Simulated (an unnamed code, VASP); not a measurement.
## Cross-check of PtSe2 between VASP and the unnamed code

One calculation is typed for both programs; each brings its own data sets. How far apart do they land? The cell is taken from a series of runs on this material, whose earlier steps may have relaxed, scaled, displaced or heated it; both programs get it as it stands.

Program: the unnamed code. Level of theory: plane waves, with VASP 6.6.1 beside it; PBE. Results are calculated unless marked as measured.

## Step 1: The structure

The cell holds 3 atoms: 1 Pt and 2 Se. Its edges and angles: a = 3.748 Å, b = 3.805 Å, c = 29.927 Å, α = 90.0°, β = 90.0°, γ = 119.5°. Vacuum lies along c.

Coordinates:

```cif
data_structure
_symmetry_space_group_name_H-M 'P 1'
_symmetry_Int_Tables_number 1
_cell_length_a 3.7482
_cell_length_b 3.8045
_cell_length_c 29.9272
_cell_angle_alpha 90.000
_cell_angle_beta 90.000
_cell_angle_gamma 119.511
_cell_volume 371.39
loop_
_atom_site_label
_atom_site_type_symbol
_atom_site_fract_x
_atom_site_fract_y
_atom_site_fract_z
_atom_site_occupancy
Pt1 Pt 0.00000 0.00000 0.33414 1
Se2 Se 0.33144 0.66288 0.37717 1
Se3 Se 0.66856 0.33712 0.29112 1
```

## Step 2: VASP: zone-centre phonons, PBE, pair 1

Second derivatives magnify differences that forces hide, and they need a tight electronic threshold.

Lines of VASP's logs that name or quote its potential files are left out.

Contents of INCAR:

```
SYSTEM = PtSe2
PREC = Accurate
ENCUT = 500
EDIFF = 1E-08
NELM = 120
ISMEAR = 0
SIGMA = 0.01
LREAL = .FALSE.
ALGO = Normal
GGA = PE
NBANDS = 17
LASPH = .TRUE.
LORBIT = 11
LWAVE = .FALSE.
LCHARG = .FALSE.
ISIF = 2
LDIPOL = .TRUE.
IDIPOL = 3
DIPOL = 0.5 0.5 0.334
LVHAR = .TRUE.
IBRION = 8
GGA_COMPAT = .FALSE.
EFERMI = MIDGAP
NELMDL = -8
KPAR = 2
```

Contents of POSCAR:

```
PtSe2
1.0
    3.7481554773      0.0000000000      0.0000000000
   -1.8740777386      3.3109178178      0.0000000000
    0.0000000000      0.0000000000     29.9272000000
Pt Se
1 2
Direct
    0.0000000000      0.0000000000      0.3341441899
    0.3314392458      0.6628784915      0.3771707530
    0.6685607542      0.3371215085      0.2911176268
```

Contents of KPOINTS:

```
Automatic mesh
0
Gamma
9 9 1
0 0 0
```

PAW data sets: Pt and Se (PBE family, release 64).

On the command line:

```sh
$ mpirun -np 2 vasp_std
```

Numbers of over 12 decimals in the logs are rounded to 6 here.

The program printed:

```text
[banner, memory and clock lines left out]
running    2 mpi-ranks, on    1 nodes
 distrk:  each k-point on    1 cores,    2 groups
 distr:  one band on    1 cores,    1 groups

 POSCAR found type information on POSCAR PtSe
 POSCAR found :  2 types and       3 ions
 LDA part: xc-table for (Slater+PW92), standard interpolation
 POSCAR, INCAR and KPOINTS ok, starting setup
 FFT: planning ... GRIDC
 FFT: planning ... GRID_SOFT
 FFT: planning ... GRID
 WAVECAR not read
 entering main loop
       N       E                     dE             d eps       ncg     rms          rms(c)
DAV:   1     0.169541513044E+03    0.16954E+03   -0.64798E+03   850   0.864E+02
DAV:   2     0.442425100894E+01   -0.16512E+03   -0.15749E+03  1488   0.151E+02
DAV:   3    -0.148558816866E+02   -0.19280E+02   -0.19174E+02  1074   0.677E+01
DAV:   4    -0.151346764907E+02   -0.27879E+00   -0.27832E+00  1183   0.985E+00
DAV:   5    -0.151397587215E+02   -0.50822E-02   -0.50816E-02  1214   0.120E+00
DAV:   6    -0.151398792653E+02   -0.12054E-03   -0.12054E-03  1200   0.171E-01
DAV:   7    -0.151398845390E+02   -0.52737E-05   -0.52737E-05  1285   0.295E-02
DAV:   8    -0.151398846345E+02   -0.95535E-07   -0.95430E-07  1216   0.310E-03    0.116E+01
DAV:   9    -0.145164275559E+02    0.62346E+00   -0.50676E+00   997   0.204E+01    0.667E+00
DAV:  10    -0.143349945577E+02    0.18143E+00   -0.14588E+00   939   0.116E+01    0.306E+00
DAV:  11    -0.142890686940E+02    0.45926E-01   -0.10956E-01  1089   0.309E+00    0.717E-01
DAV:  12    -0.142847971990E+02    0.42715E-02   -0.26161E-02  1173   0.136E+00    0.207E-01
DAV:  13    -0.142849520124E+02   -0.15481E-03   -0.15157E-03  1118   0.264E-01    0.172E-01
DAV:  14    -0.142851872485E+02   -0.23524E-03   -0.28490E-04  1118   0.155E-01    0.116E-01
[...]
DAV:  24    -0.142851981187E+02   -0.10157E-05   -0.12946E-08   933   0.559E-04    0.175E-04
DAV:  25    -0.142851996813E+02   -0.15626E-05   -0.46109E-08   901   0.648E-04    0.768E-04
DAV:  26    -0.142851999504E+02   -0.26914E-06   -0.10763E-08   940   0.490E-04    0.135E-04
DAV:  27    -0.142852001537E+02   -0.20327E-06   -0.37487E-09   942   0.319E-04    0.211E-04
DAV:  28    -0.142852003254E+02   -0.17169E-06   -0.89547E-10   851   0.151E-04    0.133E-04
DAV:  29    -0.142852003877E+02   -0.62309E-07    0.19040E-10   870   0.955E-05    0.308E-05
DAV:  30    -0.142852004332E+02   -0.45524E-07    0.34803E-10   798   0.687E-05    0.408E-05
DAV:  31    -0.142852004395E+02   -0.62332E-08    0.81441E-10   918   0.270E-05
   1 F= -.14285200E+02 E0= -.14285200E+02  d E =0.000000E+00
 Linear response reoptimize wavefunctions to high precision
DAV:   1    -0.142852004460E+02   -0.65356E-08    0.79407E-10   721   0.267E-05
DAV:   2    -0.142852004460E+02    0.38199E-10    0.82719E-10   967   0.820E-06
 Linear response DOF=           6
 Linear response progress:
  Degree of freedom:   1/  6
       N       E                     dE             d eps       ncg     rms          rms(c)
RMM:   1    -0.253435464674E+00   -0.25344E+00   -0.25270E-01  1545   0.331E+00
RMM:   2    -0.246873599590E+00    0.65619E-02   -0.76226E-03  1309   0.518E-01    0.209E-01
RMM:   3    -0.246719829618E+00    0.15377E-03   -0.46579E-04  1281   0.129E-01    0.126E-01
RMM:   4    -0.247292214889E+00   -0.57239E-03   -0.75810E-04  1336   0.153E-01    0.230E-02
RMM:   5    -0.247265695829E+00    0.26519E-04   -0.46962E-05  1341   0.422E-02    0.990E-03
RMM:   6    -0.247273062201E+00   -0.73664E-05   -0.85361E-06  1408   0.162E-02    0.183E-03
RMM:   7    -0.247259514999E+00    0.13547E-04   -0.13374E-06  1450   0.647E-03    0.122E-03
RMM:   8    -0.247251012949E+00    0.85021E-05   -0.15636E-07  1415   0.208E-03    0.219E-04
RMM:   9    -0.247248456784E+00    0.25562E-05   -0.10626E-09  1506   0.780E-04    0.213E-04
RMM:  10    -0.247249268851E+00   -0.81207E-06   -0.20212E-08  1477   0.498E-04    0.353E-05
RMM:  11    -0.247249612739E+00   -0.34389E-06    0.20405E-08  1523   0.111E-04    0.136E-05
RMM:  12    -0.247249768820E+00   -0.15608E-06    0.50483E-08  1519   0.382E-05    0.169E-06
RMM:  13    -0.247249778029E+00   -0.92096E-08    0.11381E-08  1583   0.184E-05    0.275E-06
 first order change of Fermi-energy   0.11850E-02
 force on displaced ion       1 direction 1 : -14.275   0.000   0.000
 Linear response progress:
  Degree of freedom:   2/  6
       N       E                     dE             d eps       ncg     rms          rms(c)
RMM:   1    -0.253592646611E+00   -0.25359E+00   -0.25185E-01  1577   0.331E+00
RMM:   2    -0.247032811601E+00    0.65598E-02   -0.75825E-03  1308   0.520E-01    0.209E-01
RMM:   3    -0.246874756961E+00    0.15805E-03   -0.45795E-04  1287   0.128E-01    0.126E-01
RMM:   4    -0.247423500959E+00   -0.54874E-03   -0.73268E-04  1375   0.150E-01    0.228E-02
RMM:   5    -0.247402451103E+00    0.21050E-04   -0.41660E-05  1460   0.393E-02    0.112E-02
RMM:   6    -0.247400171699E+00    0.22794E-05   -0.14134E-05  1508   0.193E-02    0.425E-03
RMM:   7    -0.247399159276E+00    0.10124E-05   -0.12406E-06  1509   0.575E-03    0.107E-03
RMM:   8    -0.247387123417E+00    0.12036E-04   -0.12313E-07  1494   0.187E-03    0.628E-04
RMM:   9    -0.247380160945E+00    0.69625E-05   -0.44711E-08  1494   0.108E-03    0.997E-05
RMM:  10    -0.247380124684E+00    0.36260E-07   -0.11159E-08  1544   0.259E-04    0.708E-05
[...]
RMM:  10    -0.274451375779E+00   -0.33742E-04   -0.12419E-06  1510   0.335E-03    0.498E-04
RMM:  11    -0.274460197954E+00   -0.88222E-05    0.27488E-07  1573   0.147E-03    0.346E-04
RMM:  12    -0.274461701510E+00   -0.15036E-05    0.16563E-06  1624   0.160E-03    0.194E-04
RMM:  13    -0.274461736192E+00   -0.34682E-07   -0.37297E-07  1575   0.755E-04    0.966E-05
RMM:  14    -0.274460863085E+00    0.87311E-06    0.47903E-07  1640   0.580E-04    0.676E-05
[...]
RMM:  18    -0.274456282529E+00    0.55771E-06   -0.83760E-08  1596   0.620E-05    0.315E-06
RMM:  19    -0.274456240508E+00    0.42021E-07   -0.34972E-08  1535   0.273E-05    0.178E-06
RMM:  20    -0.274456271146E+00   -0.30637E-07    0.61137E-09  1468   0.156E-05    0.774E-07
RMM:  21    -0.274456291187E+00   -0.20041E-07    0.15830E-08  1446   0.141E-05    0.581E-07
RMM:  22    -0.274456318027E+00   -0.26840E-07    0.53890E-09  1403   0.128E-05    0.432E-07
RMM:  23    -0.274456366596E+00   -0.48569E-07    0.55003E-09  1441   0.129E-05    0.334E-07
RMM:  24    -0.274456384032E+00   -0.17436E-07    0.39726E-09  1339   0.122E-05    0.214E-07
RMM:  25    -0.274456395571E+00   -0.11539E-07    0.49569E-09  1362   0.123E-05    0.803E-08
 first order change of Fermi-energy   0.19119E+00
 force on displaced ion       1 direction 3 :   0.000   0.163 -15.198
 Linear response progress:
  Degree of freedom:   4/  6
       N       E                     dE             d eps       ncg     rms          rms(c)
RMM:   1    -0.759736417814E-01   -0.75974E-01    0.62475E-02  3348   0.150E+00
RMM:   2    -0.753796656253E-01    0.59398E-03   -0.22563E-03  2199   0.241E-01    0.104E-01
RMM:   3    -0.753675413568E-01    0.12124E-04   -0.92035E-05  2262   0.507E-02    0.602E-02
[... 3 lines left out ...]
RMM:   7    -0.753940925011E-01   -0.70412E-06   -0.10109E-08  2518   0.669E-04    0.177E-04
RMM:   8    -0.753943803172E-01   -0.28782E-06   -0.14715E-07  2520   0.299E-04    0.638E-05
RMM:   9    -0.753943121484E-01    0.68169E-07    0.90815E-09  2549   0.902E-05    0.347E-05
RMM:  10    -0.753942679177E-01    0.44231E-07    0.11668E-09  2486   0.786E-05    0.669E-06
RMM:  11    -0.753942849105E-01   -0.16993E-07   -0.33091E-08  2638   0.193E-05    0.403E-06
RMM:  12    -0.753942961126E-01   -0.11202E-07   -0.23222E-08  2529   0.120E-05    0.216E-06
RMM:  13    -0.753943063280E-01   -0.10215E-07    0.63942E-09  2481   0.117E-05    0.436E-07
RMM:  14    -0.753943058147E-01    0.51331E-09    0.51133E-09  2269   0.958E-06    0.228E-07
 first order change of Fermi-energy  -0.85524E-03
 force on displaced ion       2 direction 1 :  -7.770   0.001  -0.000
 Linear response progress:
  Degree of freedom:   5/  6
       N       E                     dE             d eps       ncg     rms          rms(c)
RMM:   1    -0.764988438096E-01   -0.76499E-01    0.62340E-02  2034   0.150E+00
RMM:   2    -0.757730470708E-01    0.72580E-03   -0.23024E-03  1342   0.244E-01    0.105E-01
RMM:   3    -0.757550991377E-01    0.17948E-04   -0.88216E-05  1378   0.512E-02    0.606E-02
RMM:   4    -0.757986487874E-01   -0.43550E-04   -0.34857E-05  1476   0.367E-02    0.621E-03
RMM:   5    -0.757911115980E-01    0.75372E-05   -0.76268E-07  1538   0.682E-03    0.339E-03
RMM:   6    -0.757845946563E-01    0.65169E-05   -0.10083E-06  1528   0.338E-03    0.102E-03
RMM:   7    -0.757824613291E-01    0.21333E-05    0.16656E-09  1529   0.115E-03    0.307E-04
RMM:   8    -0.757835139128E-01   -0.10526E-05   -0.39401E-08  1548   0.583E-04    0.770E-05
RMM:   9    -0.757833710354E-01    0.14288E-06    0.14032E-08  1561   0.133E-04    0.410E-05
RMM:  10    -0.757832978118E-01    0.73224E-07    0.24986E-09  1543   0.702E-05    0.186E-05
RMM:  11    -0.757833009294E-01   -0.31175E-08    0.48369E-09  1548   0.431E-05    0.511E-06
 first order change of Fermi-energy  -0.71501E+00
 force on displaced ion       2 direction 2 :  -0.000  -7.484   0.077
 Linear response progress:
  Degree of freedom:   6/  6
       N       E                     dE             d eps       ncg     rms          rms(c)
RMM:   1    -0.118552350752E+00   -0.11855E+00    0.24046E-02  2266   0.153E+00
RMM:   2    -0.109560835090E+00    0.89915E-02   -0.44721E-03  1485   0.389E-01    0.234E-01
RMM:   3    -0.107699118462E+00    0.18617E-02   -0.13356E-02  1550   0.416E-01    0.214E-01
RMM:   4    -0.105675493057E+00    0.20236E-02   -0.15882E-03  1483   0.166E-01    0.815E-02
RMM:   5    -0.105642105872E+00    0.33387E-04   -0.34356E-04  1520   0.764E-02    0.164E-02
RMM:   6    -0.105781100591E+00   -0.13899E-03   -0.92424E-06  1530   0.155E-02    0.848E-03
RMM:   7    -0.105861556908E+00   -0.80456E-04   -0.34227E-06  1538   0.762E-03    0.361E-03
RMM:   8    -0.105906795632E+00   -0.45239E-04   -0.12369E-06  1505   0.412E-03    0.201E-03
RMM:   9    -0.105944381216E+00   -0.37586E-04   -0.11039E-06  1542   0.347E-03    0.102E-03
RMM:  10    -0.105991586331E+00   -0.47205E-04   -0.16198E-06  1521   0.333E-03    0.610E-04
RMM:  11    -0.106012433064E+00   -0.20847E-04   -0.11496E-06  1559   0.223E-03    0.281E-04
RMM:  12    -0.106015097448E+00   -0.26644E-05    0.72033E-07  1619   0.799E-04    0.159E-04
RMM:  13    -0.106017198845E+00   -0.21014E-05    0.21146E-08  1600   0.832E-04    0.708E-05
RMM:  14    -0.106016167188E+00    0.10317E-05    0.60428E-07  1643   0.414E-04    0.452E-05
[...]
RMM:  18    -0.106013015022E+00    0.34316E-06   -0.88264E-08  1592   0.449E-05    0.295E-06
RMM:  19    -0.106012959200E+00    0.55822E-07   -0.69328E-08  1548   0.260E-05    0.151E-06
RMM:  20    -0.106012993987E+00   -0.34787E-07   -0.25016E-08  1507   0.151E-05    0.108E-06
RMM:  21    -0.106013043135E+00   -0.49148E-07   -0.52380E-09  1493   0.151E-05    0.578E-07
RMM:  22    -0.106013100845E+00   -0.57709E-07   -0.92553E-09  1522   0.141E-05    0.555E-07
RMM:  23    -0.106013144713E+00   -0.43868E-07   -0.49758E-09  1484   0.135E-05    0.218E-07
RMM:  24    -0.106013157935E+00   -0.13222E-07   -0.53881E-09  1477   0.131E-05    0.199E-07
RMM:  25    -0.106013165697E+00   -0.77622E-08   -0.64928E-09  1481   0.131E-05    0.800E-08
 first order change of Fermi-energy  -0.26466E-01
 force on displaced ion       2 direction 3 :   0.000   0.084  -9.583
 Linear response finished
```

OUTCAR, selected parts (step 2):

```text
ion  position               nearest neighbor table
   1  0.000  0.000  0.334-   3 2.53   2 2.53   3 2.53   2 2.53   3 2.54   2 2.54
   2  0.331  0.663  0.377-   1 2.53   1 2.53   1 2.54
   3  0.669  0.337  0.291-   1 2.53   1 2.53   1 2.54

  LATTYP: Found a base centered orthorhombic cell.
 ALAT       =     3.7481554773
 B/A-ratio  =     1.7666918237
 C/A-ratio  =     7.9845140313

 Subroutine GETGRP returns: Found  4 space group operations
 (whereof  2 operations were pure point group operations)

The static configuration has the point symmetry C_1h.
 The point group associated with its full space group is C_2h.

 Found     25 irreducible k-points:

   k-points           NKPTS =     25   k-points in BZ     NKDIM =     25   number of bands    NBANDS=     17

   dimension x,y,z NGX =    28 NGY =   28 NGZ =  224
   dimension x,y,z NGXF=    56 NGYF=   56 NGZF=  448

   ENCUT  =  500.0 eV  36.75 Ry    6.06 a.u.   6.83  6.94 54.56*2*pi/ulx,y,z

   NELECT =      22.0000    total number of electrons

 k-points in reciprocal lattice and weights: Automatic mesh
   0.00000000  0.00000000  0.00000000       0.012
   0.11111111 -0.00000000  0.00000000       0.049
   0.22222222 -0.00000000  0.00000000       0.049
   0.33333333  0.00000000  0.00000000       0.049
   0.44444444 -0.00000000  0.00000000       0.049
   0.00000000  0.11111111  0.00000000       0.025
   0.11111111  0.11111111  0.00000000       0.049
   0.22222222  0.11111111  0.00000000       0.049
   0.33333333  0.11111111  0.00000000       0.049
[...]
0.00000000  0.44444444  0.00000000       0.025
   0.11111111  0.44444444  0.00000000       0.025

 dipolmoment           0.000000      0.000000     -0.000000 electrons x Angstroem

 average (electrostatic) potential at core
       1 -77.9681       2 -61.9694       3 -61.9694

  Total       -0.3074388     -1.1222193     -0.0179508     -0.0000000      0.0008110      0.0000000
  in kB       -1.3262859     -4.8412357     -0.0774395     -0.0000000      0.0034986      0.0000000
  external PRESSURE =      -2.0816537 kB  Pullay stress =       0.0000000 kB

  energy-cutoff  :      500.00
  volume of cell :      371.39
      direct lattice vectors                 reciprocal lattice vectors
     3.748155477  0.000000000  0.000000000     0.266797897  0.151015527  0.000000000
    -1.874077739  3.310917818  0.000000000     0.000000000  0.302031055  0.000000000
     0.000000000  0.000000000 29.927200000     0.000000000  0.000000000  0.033414419

 POSITION                                       TOTAL-FORCE (eV/Angst)
 -----------------------------------------------------------------------------------
      0.00000      0.00000     10.00000         0.000000     -0.000000      0.000000
      0.00000      2.19474     11.28766         0.000000      0.000326     -0.001664
      1.87408      1.11618      8.71234        -0.000000     -0.000326      0.001664
 -----------------------------------------------------------------------------------
    total drift:                               -0.000000      0.000001     -0.000045

 Eigenvectors and eigenvalues of the dynamical matrix
 ----------------------------------------------------

   1 f  =    6.659810 THz    41.844823 2PiTHz  222.147362 cm-1    27.542750 meV
             X         Y         Z           dx          dy          dz
      0.000000  0.000000 10.000000     0.000000    0.057456   -0.653210
      0.000000  2.194736 11.287665    -0.000000   -0.045061    0.531956
      1.874078  1.116182  8.712335    -0.000000   -0.045061    0.531956

   2 f  =    6.322322 THz    39.724323 2PiTHz  210.889973 cm-1    26.147012 meV
             X         Y         Z           dx          dy          dz
      0.000000  0.000000 10.000000     0.668896    0.000000    0.000000
      0.000000  2.194736 11.287665    -0.525632   -0.000000   -0.000000
      1.874078  1.116182  8.712335    -0.525632   -0.000000   -0.000000

   3 f  =    6.193984 THz    38.917950 2PiTHz  206.609070 cm-1    25.616248 meV
             X         Y         Z           dx          dy          dz
      0.000000  0.000000 10.000000    -0.000000    0.666358    0.056641
      0.000000  2.194736 11.287665     0.000000   -0.523739   -0.045575
      1.874078  1.116182  8.712335     0.000000   -0.523739   -0.045575

   4 f  =    5.837173 THz    36.676039 2PiTHz  194.707127 cm-1    24.140596 meV
             X         Y         Z           dx          dy          dz
      0.000000  0.000000 10.000000     0.000000   -0.000000   -0.000000
      0.000000  2.194736 11.287665    -0.000000   -0.015919    0.706928
      1.874078  1.116182  8.712335     0.000000    0.015919   -0.706928

   5 f  =    5.100135 THz    32.045093 2PiTHz  170.122188 cm-1    21.092454 meV
             X         Y         Z           dx          dy          dz
      0.000000  0.000000 10.000000     0.000000   -0.000000   -0.000000
      0.000000  2.194736 11.287665     0.707107    0.000000    0.000000
      1.874078  1.116182  8.712335    -0.707107   -0.000000   -0.000000

   6 f  =    5.009516 THz    31.475719 2PiTHz  167.099474 cm-1    20.717685 meV
             X         Y         Z           dx          dy          dz
      0.000000  0.000000 10.000000    -0.000000   -0.000000   -0.000000
      0.000000  2.194736 11.287665     0.000000   -0.706928   -0.015919
      1.874078  1.116182  8.712335    -0.000000    0.706928    0.015919

   7 f/i=    0.000213 THz     0.001341 2PiTHz    0.007119 cm-1     0.000883 meV
             X         Y         Z           dx          dy          dz
      0.000000  0.000000 10.000000     0.000000    0.743407   -0.003821
      0.000000  2.194736 11.287665     0.000000    0.472927   -0.002432
      1.874078  1.116182  8.712335     0.000000    0.472927   -0.002432

   8 f/i=    0.000359 THz     0.002253 2PiTHz    0.011962 cm-1     0.001483 meV
             X         Y         Z           dx          dy          dz
      0.000000  0.000000 10.000000     0.743356   -0.000000    0.000000
      0.000000  2.194736 11.287665     0.472981   -0.000000    0.000000
      1.874078  1.116182  8.712335     0.472981   -0.000000    0.000000

   9 f/i=    0.117306 THz     0.737056 2PiTHz    3.912912 cm-1     0.485139 meV
             X         Y         Z           dx          dy          dz
      0.000000  0.000000 10.000000    -0.000000    0.003480    0.755046
      0.000000  2.194736 11.287665    -0.000000    0.002699    0.463616
      1.874078  1.116182  8.712335    -0.000000    0.002699    0.463616

 ELASTIC MODULI CONTR FROM IONIC RELAXATION (kBar)
 Direction    XX          YY          ZZ          XY          YZ          ZX
 --------------------------------------------------------------------------------
 XX        -140.7124    -80.8445   -135.1569     -0.0000     61.5311      0.0000
 YY         -80.8445   -127.8851   -132.1110     -0.0000    -51.9340     -0.0000
 ZZ        -135.1569   -132.1110   -166.2379     -0.0000      0.7321      0.0000
 XY          -0.0000     -0.0000     -0.0000    -31.3366     -0.0000     59.4421
 YZ          61.5311    -51.9340      0.7321     -0.0000   -120.4612     -0.0000
 ZX           0.0000     -0.0000      0.0000     59.4421     -0.0000   -112.7552
 --------------------------------------------------------------------------------

 vacuum level on the upper side and lower side of the slab         1.820         1.820
```

The gap is read on the k-mesh alone, so it is an upper bound where the band edges lie off the mesh. Energies printed during the response cycles are not total energies of the cell.

## A check: the dipole correction in a response run

The input of VASP's phonon run in step 2 combines linear response (IBRION = 8) with the dipole correction (LDIPOL). VASP doesn't warn of that, but in this version the combination can spoil the modes that move atoms along the normal.

The rerun leaves the dipole correction out. Changes to INCAR:

```diff
-LDIPOL = .TRUE.
-IDIPOL = 3
-DIPOL = 0.5 0.5 0.334
-LVHAR = .TRUE.
-KPAR = 2
+KPAR = 4
```

KPAR shares the k points among the ranks. Before and after:

| run | LDIPOL |
| --- | --- |
| first run | on |
| rerun | off |
| finite displacements | on |

The modes in cm⁻¹, with imaginary ones negative and each column sorted, so that a row need not be the same vibration throughout:

| no. | first run | rerun | finite displacements |
| --- | --- | --- | --- |
| 1 | -3.9 | -0.1 | 0.0 |
| 2 | 0.0 | 0.0 | 0.0 |
| 3 | 0.0 | 0.0 | 0.0 |
| 4 | 167.1 | 167.1 | 167.2 |
| 5 | 170.1 | 170.1 | 170.2 |
| 6 | 194.7 | 194.5 | 194.5 |
| 7 | 206.6 | 206.6 | 206.6 |
| 8 | 210.9 | 210.9 | 211.0 |
| 9 | 222.1 | 221.3 | 221.4 |

Finite displacements (IBRION = 6) are an independent check, and do work with the dipole correction. Row by row, the rerun and that check differ by at most 0.1 cm⁻¹. The first run was on 2 MPI ranks of AMD EPYC 9R45 (Zen 5), shared host. The new runs used another build of VASP 6.6.1, on 4 MPI ranks of AMD EPYC (Zen 3) in a virtual machine, shared host.

Row by row, the first run and the rerun differ by at most 3.9 cm⁻¹. The other numbers above are still those of the first settings.

(Part 1 of 2 ends here.)

[Lines on the potential files, build, host, timing and source positions are cut from VASP's logs without a mark.]

[Logs are printed without paths, hosts, clocks, repeated set-up lines and the standing remarks that a program may print on its own settings, such as how far it seeks lower states.]

[Hosts, paths, dates, database ids (printed as entryN), source tags and the programs' standing remarks are cut or masked in the printed files.]

[VASP runs that did not converge can be left out without a line of their own.]
